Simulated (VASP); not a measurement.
# Os2O (P6_3/mmc) in VASP: notebook, part 2 of 2

VASP 6.6.1. Earlier steps stand in the parts before.

## (3) Relaxation of cell and atoms, PBE

Input file INCAR:

```
SYSTEM = Os2O
ALGO     = Normal         ! electronic algorithm
EDIFF    = 1E-6           ! SCF threshold, eV
EDIFFG   = -0.01          ! ionic threshold
ENCUT    = 600            ! plane-wave cutoff, eV
GGA      = PE             ! functional
IBRION   = 2              ! ionic algorithm
ISIF     = 3              ! what is computed and relaxed
ISMEAR   = 0              ! smearing method
LASPH    = .True.         ! aspherical terms in the spheres
LCHARG   = .False.        ! write CHGCAR
LREAL    = .False.        ! projectors in reciprocal space
LWAVE    = .False.        ! write WAVECAR
NELM     = 100            ! most SCF steps
NSW      = 100            ! ionic steps
PREC     = Accurate       ! precision mode
SIGMA    = 0.1            ! smearing width, eV
```

Input file KPOINTS:

```
k-points
0
Gamma
  18 18 4
  0 0 0
```

Input file POSCAR:

```
Os2O
1.0
    2.7467136889      0.0000000000      0.0000000000
   -1.3733568445      2.3787238316      0.0000000000
    0.0000000000      0.0000000000     11.1290337554
Os O
4 2
Direct
    0.3333333333      0.6666666667      0.5919512119
    0.6666666667      0.3333333333      0.0919512119
    0.3333333333      0.6666666667      0.9080487881
    0.6666666667      0.3333333333      0.4080487881
    0.3333333333      0.6666666667      0.2500000000
    0.6666666667      0.3333333333      0.7500000000
```

Potentials or basis: VASP PAW PBE potentials, release 64 (Os, O).

On the command line:

```console
> cat potpaw_PBE.64/Os/POTCAR potpaw_PBE.64/O/POTCAR > POTCAR
> mpirun -np 1 vasp_std > vasp.out
```

OUTCAR:

```text
SYSTEM = Os2O
   EDIFF = 1E-6
   EDIFFG = -0.01
   ENCUT = 600
   GGA = PE
   IBRION = 2
   ISIF = 3
   ISMEAR = 0
   LASPH = .True.
   LREAL = .False.
   NELM = 100
   NSW = 100
   PREC = Accurate

 ion  position               nearest neighbor table
   1  0.333  0.667  0.592-   6 2.37   6 2.37   6 2.37   4 2.59   4 2.59   4 2.59
   2  0.667  0.333  0.092-   5 2.37   5 2.37   5 2.37   3 2.59   3 2.59   3 2.59
   3  0.333  0.667  0.908-   6 2.37   6 2.37   6 2.37   2 2.59   2 2.59   2 2.59
   4  0.667  0.333  0.408-   5 2.37   5 2.37   5 2.37   1 2.59   1 2.59   1 2.59
   5  0.333  0.667  0.250-   2 2.37   4 2.37   2 2.37   4 2.37   2 2.37   4 2.37
   6  0.667  0.333  0.750-   1 2.37   3 2.37   1 2.37   3 2.37   1 2.37   3 2.37

  LATTYP: Found a hexagonal cell.
 ALAT       =     2.7467136889
 C/A-ratio  =     4.0517633128

  Lattice vectors:

 A1 = (   2.7467136889,   0.0000000000,   0.0000000000)
 A2 = (  -1.3733568445,   2.3787238316,   0.0000000000)
 A3 = (   0.0000000000,   0.0000000000,  11.1290337554)

Analysis of symmetry for initial positions (statically):
=====================================================================
 Subroutine PRICEL returns:
 Original cell was already a primitive cell.

 Routine SETGRP: Setting up the symmetry group for a
 hexagonal supercell.

 Subroutine GETGRP returns: Found 24 space group operations
 (whereof 12 operations were pure point group operations)
 out of a pool of 24 trial point group operations.

The static configuration has the point symmetry D_3d.
 The point group associated with its full space group is D_6h.

Analysis of symmetry for dynamics (positions and initial velocities):
=====================================================================
 Subroutine PRICEL returns:
 Original cell was already a primitive cell.

 Routine SETGRP: Setting up the symmetry group for a
 hexagonal supercell.

 Subroutine GETGRP returns: Found 24 space group operations
 (whereof 12 operations were pure point group operations)
 out of a pool of 24 trial point group operations.

The dynamic configuration has the point symmetry D_3d.
 The point group associated with its full space group is D_6h.

 Subroutine INISYM returns: Found 24 space group operations
 (whereof 12 operations are pure point group operations),
 and found     1 'primitive' translations

----------------------------------------------------------------------------------------

                                     Primitive cell

  volume of cell :      72.7135

  direct lattice vectors                    reciprocal lattice vectors
     2.746713689  0.000000000  0.000000000     0.364071437  0.210196742  0.000000000
    -1.373356844  2.378723832  0.000000000     0.000000000  0.420393484  0.000000000
     0.000000000  0.000000000 11.129033755     0.000000000  0.000000000  0.089855060

  length of vectors
     2.746713689  2.746713689 11.129033755     0.420393484  0.420393484  0.089855060

  position of ions in fractional coordinates (direct lattice)
     0.333333333  0.666666667  0.591951212
     0.666666667  0.333333333  0.091951212
     0.333333333  0.666666667  0.908048788
     0.666666667  0.333333333  0.408048788
     0.333333333  0.666666667  0.250000000
     0.666666667  0.333333333  0.750000000

[... 61 lines left out ...]
 [... further k-points ...]
   k-points           NKPTS =    111   k-points in BZ     NKDIM =    111   number of bands    NBANDS=     26
   number of dos      NEDOS =    301   number of ions     NIONS =      6
   total plane-waves  NPLWV =  51840
   dimension x,y,z NGX =    24 NGY =   24 NGZ =   90
   dimension x,y,z NGXF=    48 NGYF=   48 NGZF=  180
   ions per type =               4   2
   NGX,Y,Z   is equivalent  to a cutoff of  14.53, 14.53, 13.44 a.u.
   NGXF,Y,Z  is equivalent  to a cutoff of  29.05, 29.05, 26.89 a.u.
 SYSTEM =  Os2O
   PREC   = accura    normal or accurate (medium, high low for compatibility)
   ISTART =      0    job   : 0-new  1-cont  2-samecut
   ICHARG =      2    charge: 1-file 2-atom 10-const
   ISPIN  =      1    spin polarized calculation?
   LNONCOLLINEAR =      F non collinear calculations
   LSORBIT =      F    spin-orbit coupling
   LASPH  =      T    aspherical Exc in radial PAW
   ENCUT  =  600.0 eV  44.10 Ry    6.64 a.u.   5.49  5.49 22.23*2*pi/ulx,y,z
   NELM   =    100;   NELMIN=  2; NELMDL= -5     # of ELM steps
   EDIFF  = 0.1E-05   stopping-criterion for ELM
   LREAL  =      F    real-space projection
   EDIFFG = -.1E-01   stopping-criterion for IOM
   NSW    =    100    number of steps for IOM
   IBRION =      2    ionic relax: 0-MD 1-quasi-New 2-CG
   NFREE  =      1    steps in history (QN), initial steepest desc. (CG)
   ISIF   =      3    stress and relaxation
   ISYM   =      2    0-nonsym 1-usesym 2-fastsym
   POTIM  = 0.5000    time-step for ionic-motion
   TEBEG  =    0.0;   TEEND  =   0.0 temperature during run
   PSTRESS=    0.0 pullay stress
   NELECT =      44.0000    total number of electrons
   NUPDOWN=      -1.0000    fix difference up-down
   EMIN   =  10.00;   EMAX   =-10.00  energy-range for DOS
   EFERMI =   0.00;   METHOD = LEGACY
   ISMEAR =     0;   SIGMA  =   0.10  broadening in eV -4-tet -1-fermi 0-gaus
   EFERMI_NEDOS =   21; number of points for ismear=-14 and -15
   IALGO  =     38    algorithm
   IMIX   =      4    mixing-type and parameters
     AMIX     =   0.40;   BMIX     =  1.00
     AMIX_MAG =   1.60;   BMIX_MAG =  1.00
  volume/ion in A,a.u.               =      12.12        81.78
  Fermi-wavevector in a.u.,A,eV,Ry     =   1.384695  2.616694 26.087539  1.917380
  Thomas-Fermi vector in A             =   2.509175
   LORBIT       =      0    0 simple, 1 ext, 2 COOP (PROOUT), +10 PAW based schemes
   GGA     = PE    functional components
   LHFCALC =     F    Hartree Fock is set to
   AEXX    =    0.0000 exact exchange contribution
   IVDW    =     0    specifies the selected vdW correction
   LEPSILON=     F    determine dielectric tensor
   LRPA    =     F    only Hartree local field effects (RPA)
 conjugate gradient relaxation of ions
 non-spin polarized calculation
 Gauss-broadening in eV      SIGMA  =   0.10
  energy-cutoff  :      600.00
  volume of cell :       72.71
 maximum number of plane-waves:      2475
 NGX is ok and might be reduce to    24
   NGX = 11   NGY = 11   NGZ = 45

--------------------------------------- Ionic step        1  -------------------------------------------

 number of electron      43.9999995 magnetization

 Free energy of the ion-electron system (eV)
  ---------------------------------------------------
  ext. energy  EPLUGINS =         0.00000000
  ---------------------------------------------------
  free energy    TOTEN  =       -53.53524904 eV

  energy without entropy =      -53.51123731  energy(sigma->0) =      -53.52324318

------------------------ aborting loop because EDIFF is reached ----------------------------------------

  FORCE on cell =-STRESS in cart. coord.  units (eV):
  Direction    XX          YY          ZZ          XY          YZ          ZX
  --------------------------------------------------------------------------------------
  -------------------------------------------------------------------------------------
  Total       -0.0649891     -0.0649891     -0.6477862      0.0000000      0.0000000     -0.0000000
  in kB       -1.4319775     -1.4319775    -14.2733995      0.0000000      0.0000000     -0.0000000
  external PRESSURE =      -5.7124515 kB  Pullay stress =       0.0000000 kB
[... 147 lines left out ...]
--------------------------------------- Ionic step        5  -------------------------------------------

 number of electron      43.9999994 magnetization

 Free energy of the ion-electron system (eV)
  ---------------------------------------------------
  ext. energy  EPLUGINS =         0.00000000
  ---------------------------------------------------
  free energy    TOTEN  =       -53.53745536 eV

  energy without entropy =      -53.51379609  energy(sigma->0) =      -53.52562573

 E-fermi :   8.4226     XC(G=0): -13.4479

 val. band max:        8.4194316643   @ k =   0.3889   0.1667   0.0000
 cond. band min:       8.4236642268   @ k =   0.3333   0.1111   0.5000
 fundamental gap:      0.0042325625
 Fermi energy:         8.4226417656

 k-point     1 :       0.0000    0.0000    0.0000
  band No.  band energies     occupation
      1     -11.5595      2.00000
      2     -11.4851      2.00000
      3      -2.0529      2.00000
      4      -0.5131      2.00000
      5      -0.4728      2.00000
      6       0.7800      2.00000
[... 685 lines left out ...]
     25      10.0483      0.00000
     26      10.3990      0.00000

 [... further k-points ...]

------------------------ aborting loop because EDIFF is reached ----------------------------------------

  FORCE on cell =-STRESS in cart. coord.  units (eV):
  Direction    XX          YY          ZZ          XY          YZ          ZX
  --------------------------------------------------------------------------------------
  -------------------------------------------------------------------------------------
  Total       -0.0136165     -0.0136165      0.0204025      0.0000000      0.0000000     -0.0000000
  in kB       -0.3001878     -0.3001878      0.4497900      0.0000000      0.0000000     -0.0000000
  external PRESSURE =      -0.0501952 kB  Pullay stress =       0.0000000 kB
[... 21 lines left out ...]
  FREE ENERGIE OF THE ION-ELECTRON SYSTEM (eV)
  ---------------------------------------------------
  free  energy   TOTEN  =       -53.5374553590 eV

  energy  without entropy=      -53.5137960948  energy(sigma->0) =      -53.52562573

 reached required accuracy - stopping structural energy minimisation
```

It took 5.5 min on 1 thread of Intel Xeon 6975P-C (Granite Rapids), shared host; peak memory 0.38 GiB.

Results:

* Free energy: -53.5375 eV
* Relaxed volume: 12.11 Å³/atom
* Relaxed cell: a = 2.748 Å, b = 2.748 Å, c = 11.112 Å, α = 90.00°, β = 90.00°, γ = 120.00°
* Space group after relaxing (to 0.1 Å): P6_3/mmc (No. 194)
* Energy gained by relaxing: 0.4 meV/atom
* Ionic steps: 5
* Pressure after relaxing: 0.0 GPa

Step by step:
```tsv
step	energy change (eV)	largest force (eV/Å)	pressure (GPa)	volume (Å³)
1	0.0000	0.2040	-0.57	72.71
2	0.0057	0.3355	2.67	72.26
3	-0.0020	0.0272	0.50	72.56
4	-0.0017	0.0370	-0.66	72.85
5	-0.0022	0.0016	-0.01	72.67
```

Final structure:
```
Os O
1.0
     2.74809    0.00000    0.00000
    -1.37404    2.37992    0.00000
     0.00000    0.00000   11.11196
Os O
4 2
Direct
  0.33333 0.66667 0.59157
  0.66667 0.33333 0.09157
  0.33333 0.66667 0.90843
  0.66667 0.33333 0.40843
  0.33333 0.66667 0.25000
  0.66667 0.33333 0.75000
```

Caveat: the highest band isn't always empty, so the run may have too few bands; spin-orbit coupling is left out, which moves the levels of the heavy elements.

A second look at the settings:

There is a warning in the output of one of the VASP runs behind these results (Os2O, PBE, 18×18×4 mesh):

```
Your highest band is occupied at some k-points! Unless you are
performing a calculation for an insulator or semiconductor, without
unoccupied bands, you have included TOO FEW BANDS!! Please increase
the parameter NBANDS in file INCAR to ensure that the highest band
is unoccupied at all k-points. It is always recommended to include
a few unoccupied bands to accelerate the convergence of
molecular-dynamics runs (even for insulators or semiconductors),
since the presence of unoccupied bands improves wavefunction
prediction and helps to suppress 'band-crossings'.
```

With 26 bands the highest one wasn't always empty. A run without an empty band can't tell whether further states should be occupied, and if they should, its results are off.

So the calculation was run again with this line in the INCAR, and nothing else changed:

```
NBANDS = 37
```

The warning no longer appears.

|  | first run | second run |
| --- | --- | --- |
| energy per atom, σ → 0 (eV) | -8.9209 | -8.9209 |
| relaxed volume per atom (Å³) | 12.11 | 12.11 |
| relaxed length of the first cell vector (Å) | 2.748 | 2.748 |
| relaxed length of the third cell vector (Å) | 11.112 | 11.112 |

Here the values hardly move, which could only be known by checking.

Both runs used VASP 6.6.1, the later one in a build with local bug fixes. The second took 11 min on one core of an Intel Xeon 6975P-C, on a shared host.
